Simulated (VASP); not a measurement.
# RbCrS3 (Pm-3m) in VASP: notebook, part 2 of 3

VASP 6.6.1.

**3. Single point, PBEsol**

File INCAR:

```
ALGO = Normal
EDIFF = 1E-6
ENCUT = 520
GGA = PS
ISIF = 2
ISMEAR = 0
LASPH = T
LCHARG = F
LREAL = F
LWAVE = F
NBANDS = 28
NELM = 80
PREC = Accurate
SIGMA = 0.08
```

File KPOINTS:

```
k-points
0
Gamma
  6 6 6
```

File POSCAR:

```
RbCrS3
1.0
    0.0000000000     -4.5897161300      0.0000000000
    0.0000000000      0.0000000000      4.5897161300
   -4.5897161300      0.0000000000      0.0000000000
Rb Cr S
1 1 3
Direct
    0.0000000000      0.0000000000      0.0000000000
    0.5000000000      0.5000000000      0.5000000000
    0.5000000000      0.5000000000      0.0000000000
    0.5000000000      0.0000000000      0.5000000000
    0.0000000000      0.5000000000      0.5000000000
```

Potentials or basis: VASP PAW PBE potentials, release 64 (Rb_sv, Cr_pv, S).

Started as:

```
cat potpaw_PBE.64/Rb_sv/POTCAR potpaw_PBE.64/Cr_pv/POTCAR potpaw_PBE.64/S/POTCAR > POTCAR
mpirun -np 1 vasp_std > vasp.out
```

OUTCAR:

```text
EDIFF = 1E-6
   ENCUT = 520
   GGA = PS
   ISIF = 2
   ISMEAR = 0
   LASPH = T
   LREAL = F
   NELM = 80
   PREC = Accurate

 ion  position               nearest neighbor table
   1  0.000  0.000  0.000-   3 3.25   4 3.25   5 3.25   4 3.25   5 3.25   3 3.25   5 3.25   5 3.25
                             3 3.25   4 3.25   4 3.25   3 3.25   2 3.97   2 3.97   2 3.97   2 3.97
   2  0.500  0.500  0.500-   3 2.29   4 2.29   5 2.29   3 2.29   4 2.29   5 2.29   1 3.97   1 3.97
                             1 3.97   1 3.97   1 3.97   1 3.97   1 3.97   1 3.97
   3  0.500  0.500  0.000-   2 2.29   2 2.29   1 3.25   1 3.25   1 3.25   1 3.25
   4  0.500  0.000  0.500-   2 2.29   2 2.29   1 3.25   1 3.25   1 3.25   1 3.25
   5  0.000  0.500  0.500-   2 2.29   2 2.29   1 3.25   1 3.25   1 3.25   1 3.25

  LATTYP: Found a simple cubic cell.
 ALAT       =     4.5897161300

  Lattice vectors:

 A1 = (   0.0000000000,  -4.5897161300,   0.0000000000)
 A2 = (   0.0000000000,   0.0000000000,   4.5897161300)
 A3 = (  -4.5897161300,   0.0000000000,   0.0000000000)

Analysis of symmetry for initial positions (statically):
=====================================================================
 Subroutine PRICEL returns:
 Original cell was already a primitive cell.

 Routine SETGRP: Setting up the symmetry group for a
 simple cubic supercell.

 Subroutine GETGRP returns: Found 48 space group operations
 (whereof 48 operations were pure point group operations)
 out of a pool of 48 trial point group operations.

The static configuration has the point symmetry O_h .

Analysis of symmetry for dynamics (positions and initial velocities):
=====================================================================
 Subroutine PRICEL returns:
 Original cell was already a primitive cell.

 Routine SETGRP: Setting up the symmetry group for a
 simple cubic supercell.

 Subroutine GETGRP returns: Found 48 space group operations
 (whereof 48 operations were pure point group operations)
 out of a pool of 48 trial point group operations.

The dynamic configuration has the point symmetry O_h .

 Subroutine INISYM returns: Found 48 space group operations
 (whereof 48 operations are pure point group operations),
 and found     1 'primitive' translations

----------------------------------------------------------------------------------------

                                     Primitive cell

  volume of cell :      96.6846

  direct lattice vectors                    reciprocal lattice vectors
     0.000000000 -4.589716130  0.000000000     0.000000000 -0.217878399  0.000000000
     0.000000000  0.000000000  4.589716130     0.000000000  0.000000000  0.217878399
    -4.589716130  0.000000000  0.000000000    -0.217878399  0.000000000  0.000000000

  length of vectors
     4.589716130  4.589716130  4.589716130     0.217878399  0.217878399  0.217878399

  position of ions in fractional coordinates (direct lattice)
     0.000000000  0.000000000  0.000000000
     0.500000000  0.500000000  0.500000000
     0.500000000  0.500000000  0.000000000
     0.500000000  0.000000000  0.500000000
     0.000000000  0.500000000  0.500000000

[... 31 lines left out ...]

 Found     20 irreducible k-points:

 Following reciprocal coordinates:
            Coordinates               Weight
  0.000000  0.000000  0.000000      1.000000
  0.166667  0.000000  0.000000      6.000000
  0.333333  0.000000  0.000000      6.000000
  0.500000  0.000000  0.000000      3.000000
  0.166667  0.166667  0.000000     12.000000
  0.333333  0.166667  0.000000     24.000000
[... 12 lines left out ...]
  0.500000  0.500000  0.333333      6.000000
  0.500000  0.500000  0.500000      1.000000
   k-points           NKPTS =     20   k-points in BZ     NKDIM =     20   number of bands    NBANDS=     28
   number of dos      NEDOS =    301   number of ions     NIONS =      5
   total plane-waves  NPLWV =  46656
   dimension x,y,z NGX =    36 NGY =   36 NGZ =   36
   dimension x,y,z NGXF=    72 NGYF=   72 NGZF=   72
   ions per type =               1   1   3
   NGX,Y,Z   is equivalent  to a cutoff of  13.04, 13.04, 13.04 a.u.
   NGXF,Y,Z  is equivalent  to a cutoff of  26.08, 26.08, 26.08 a.u.
 SYSTEM =  unknown system
   PREC   = accura    normal or accurate (medium, high low for compatibility)
   ISTART =      0    job   : 0-new  1-cont  2-samecut
   ICHARG =      2    charge: 1-file 2-atom 10-const
   ISPIN  =      1    spin polarized calculation?
   LNONCOLLINEAR =      F non collinear calculations
   LSORBIT =      F    spin-orbit coupling
   LASPH  =      T    aspherical Exc in radial PAW
   ENCUT  =  520.0 eV  38.22 Ry    6.18 a.u.   8.53  8.53  8.53*2*pi/ulx,y,z
   NELM   =     80;   NELMIN=  2; NELMDL= -5     # of ELM steps
   EDIFF  = 0.1E-05   stopping-criterion for ELM
   LREAL  =      F    real-space projection
   EDIFFG = 0.1E-04   stopping-criterion for IOM
   NSW    =      0    number of steps for IOM
   IBRION =     -1    ionic relax: 0-MD 1-quasi-New 2-CG
   NFREE  =      0    steps in history (QN), initial steepest desc. (CG)
   ISIF   =      2    stress and relaxation
   ISYM   =      2    0-nonsym 1-usesym 2-fastsym
   POTIM  = 0.5000    time-step for ionic-motion
   TEBEG  =    0.0;   TEEND  =   0.0 temperature during run
   PSTRESS=    0.0 pullay stress
   NELECT =      39.0000    total number of electrons
   NUPDOWN=      -1.0000    fix difference up-down
   EMIN   =  10.00;   EMAX   =-10.00  energy-range for DOS
   EFERMI =   0.00;   METHOD = LEGACY
   ISMEAR =     0;   SIGMA  =   0.08  broadening in eV -4-tet -1-fermi 0-gaus
   EFERMI_NEDOS =   21; number of points for ismear=-14 and -15
   IALGO  =     38    algorithm
   IMIX   =      4    mixing-type and parameters
     AMIX     =   0.40;   BMIX     =  1.00
     AMIX_MAG =   1.60;   BMIX_MAG =  1.00
  volume/ion in A,a.u.               =      19.34       130.49
  Fermi-wavevector in a.u.,A,eV,Ry     =   1.209606  2.285824 19.907314  1.463146
  Thomas-Fermi vector in A             =   2.345178
   LORBIT       =      0    0 simple, 1 ext, 2 COOP (PROOUT), +10 PAW based schemes
   GGA     = PS    functional components
   LHFCALC =     F    Hartree Fock is set to
   AEXX    =    0.0000 exact exchange contribution
   IVDW    =     0    specifies the selected vdW correction
   LEPSILON=     F    determine dielectric tensor
   LRPA    =     F    only Hartree local field effects (RPA)
 non-spin polarized calculation
 Gauss-broadening in eV      SIGMA  =   0.08
  energy-cutoff  :      520.00
  volume of cell :       96.68
 maximum number of plane-waves:      2629
 NGX is ok and might be reduce to    36
   NGX = 17   NGY = 17   NGZ = 17

 number of electron      38.9999986 magnetization

 Free energy of the ion-electron system (eV)
  ---------------------------------------------------
  ext. energy  EPLUGINS =         0.00000000
  ---------------------------------------------------
  free energy    TOTEN  =       -26.48089231 eV

  energy without entropy =      -26.46851847  energy(sigma->0) =      -26.47470539

 E-fermi :   4.4914     XC(G=0): -10.3759

 val. band max:        4.4895231804   @ k =   0.5000   0.5000   0.3333
 cond. band min:       4.5018601140   @ k =   0.0000   0.0000   0.0000
 fundamental gap:      0.0123369336
 Fermi energy:         4.4914221848

 k-point     1 :       0.0000    0.0000    0.0000
  band No.  band energies     occupation
      1     -39.1779      2.00000
      2     -39.1779      2.00000
      3     -39.1779      2.00000
      4     -20.9185      2.00000
      5      -9.2787      2.00000
      6      -7.2481      2.00000
[... 609 lines left out ...]
     27      10.7227      0.00000
     28      10.7227      0.00000

------------------------ aborting loop because EDIFF is reached ----------------------------------------

  FORCE on cell =-STRESS in cart. coord.  units (eV):
  Direction    XX          YY          ZZ          XY          YZ          ZX
  --------------------------------------------------------------------------------------
  -------------------------------------------------------------------------------------
  Total       -0.1432256     -0.1432256     -0.1432256      0.0000000      0.0000000      0.0000000
  in kB       -2.3734162     -2.3734162     -2.3734162      0.0000000      0.0000000      0.0000000
  external PRESSURE =      -2.3734162 kB  Pullay stress =       0.0000000 kB

 VOLUME and BASIS-vectors are now :
 -----------------------------------------------------------------------------
  energy-cutoff  :      520.00
  volume of cell :       96.68
      direct lattice vectors                 reciprocal lattice vectors
     0.000000000 -4.589716130  0.000000000     0.000000000 -0.217878399  0.000000000
     0.000000000  0.000000000  4.589716130     0.000000000  0.000000000  0.217878399
    -4.589716130  0.000000000  0.000000000    -0.217878399  0.000000000  0.000000000

 POSITION                                       TOTAL-FORCE (eV/Angst)
 -----------------------------------------------------------------------------------
      0.00000      0.00000      0.00000         0.000000      0.000000      0.000000
     -2.29486     -2.29486      2.29486         0.000000      0.000000      0.000000
      0.00000     -2.29486      2.29486         0.000000      0.000000      0.000000
     -2.29486     -2.29486      0.00000         0.000000      0.000000      0.000000
     -2.29486      0.00000      2.29486         0.000000      0.000000      0.000000
 -----------------------------------------------------------------------------------
    total drift:                               -0.000000     -0.000000      0.000000

  FREE ENERGIE OF THE ION-ELECTRON SYSTEM (eV)
  ---------------------------------------------------
  free  energy   TOTEN  =       -26.4808923117 eV

  energy  without entropy=      -26.4685184748  energy(sigma->0) =      -26.47470539
```

stdout:

```text
POSCAR found type information on POSCAR RbCrS
 POSCAR found :  3 types and       5 ions
 scaLAPACK will be used
 -----------------------------------------------------------------------------
|                                                                             |
|                                                                             |
|     You enforced a specific xc type in the INCAR file but a different [...] |
|     I HOPE YOU KNOW WHAT YOU ARE DOING!                                     |
|                                                                             |
 -----------------------------------------------------------------------------

 LDA part: xc-table for (Slater+PW92), standard interpolation
 POSCAR, INCAR and KPOINTS ok, starting setup
 FFT: planning ... GRIDC
 FFT: planning ... GRID_SOFT
 FFT: planning ... GRID
 WAVECAR not read
 entering main loop
```

Wall time 59 s (1 thread of AMD EPYC 7R43 (Zen 3), shared host); peak memory 0.19 GiB.

Results:

```yaml
Free_energy: -26.4809 eV
Pressure: -0.2 GPa
```

Levels at points of the mesh, in eV from the Fermi level:
| k point | band 16 | band 17 | band 18 | band 19 | band 20 | band 21 | band 22 | band 23 |
| --- | --- | --- | --- | --- | --- | --- | --- | --- |
| (0.00, 0.00, 0.00) | -1.30 | -1.13 | -1.13 | -1.13 | -0.12 | -0.12 | 0.01 | 0.01 |
| (0.50, 0.00, 0.00) | -2.42 | -1.97 | -1.26 | -0.61 | -0.61 | -0.07 | 0.75 | 0.75 |
| (0.50, 0.50, 0.00) | -3.11 | -1.63 | -1.63 | 0.41 | 0.45 | 0.60 | 0.61 | 0.61 |
| (0.50, 0.50, 0.50) | -3.99 | 0.50 | 0.50 | 0.50 | 0.68 | 0.68 | 0.68 | 4.60 |

Caveat: the PAW data sets were made with another functional, which shifts forces and pressure a little; the run has no spin polarisation. Spin polarisation is off, so any magnetic state and its effect on volume and gap are missing.

[end of part 2 of 3]

Follow-up:

There is a warning in the output of one of the VASP runs behind these results (RbCrS3, PBEsol, 4×4×4 mesh; its input isn't in this part, but step 3 starts from its relaxed cell):

```
Your highest band is occupied at some k-points! Unless you are
performing a calculation for an insulator or semiconductor, without
unoccupied bands, you have included TOO FEW BANDS!! Please increase
the parameter NBANDS in file INCAR to ensure that the highest band
is unoccupied at all k-points. It is always recommended to include
a few unoccupied bands to accelerate the convergence of
molecular-dynamics runs (even for insulators or semiconductors),
since the presence of unoccupied bands improves wavefunction
prediction and helps to suppress 'band-crossings'.
```

With 23 bands the highest one wasn't always empty. A run without an empty band can't tell whether further states should be occupied, and if they should, its results are off.

So the calculation was run again with this line in the INCAR, and nothing else changed:

```
NBANDS = 33
```

The warning no longer appears.

|  | first run | second run |
| --- | --- | --- |
| relaxed volume per atom (Å³) | 19.34 | 19.35 |
| relaxed length of the first cell vector (Å) | 4.590 | 4.591 |

Here the values hardly move, which could only be known by checking. The table's cell vectors are those of the input file, which needn't be the axes named or drawn above.

Both runs used VASP 6.6.1, the later one in a build with local bug fixes. The second took 133 s on one core of an Intel Xeon Platinum 8375C, on a shared host.
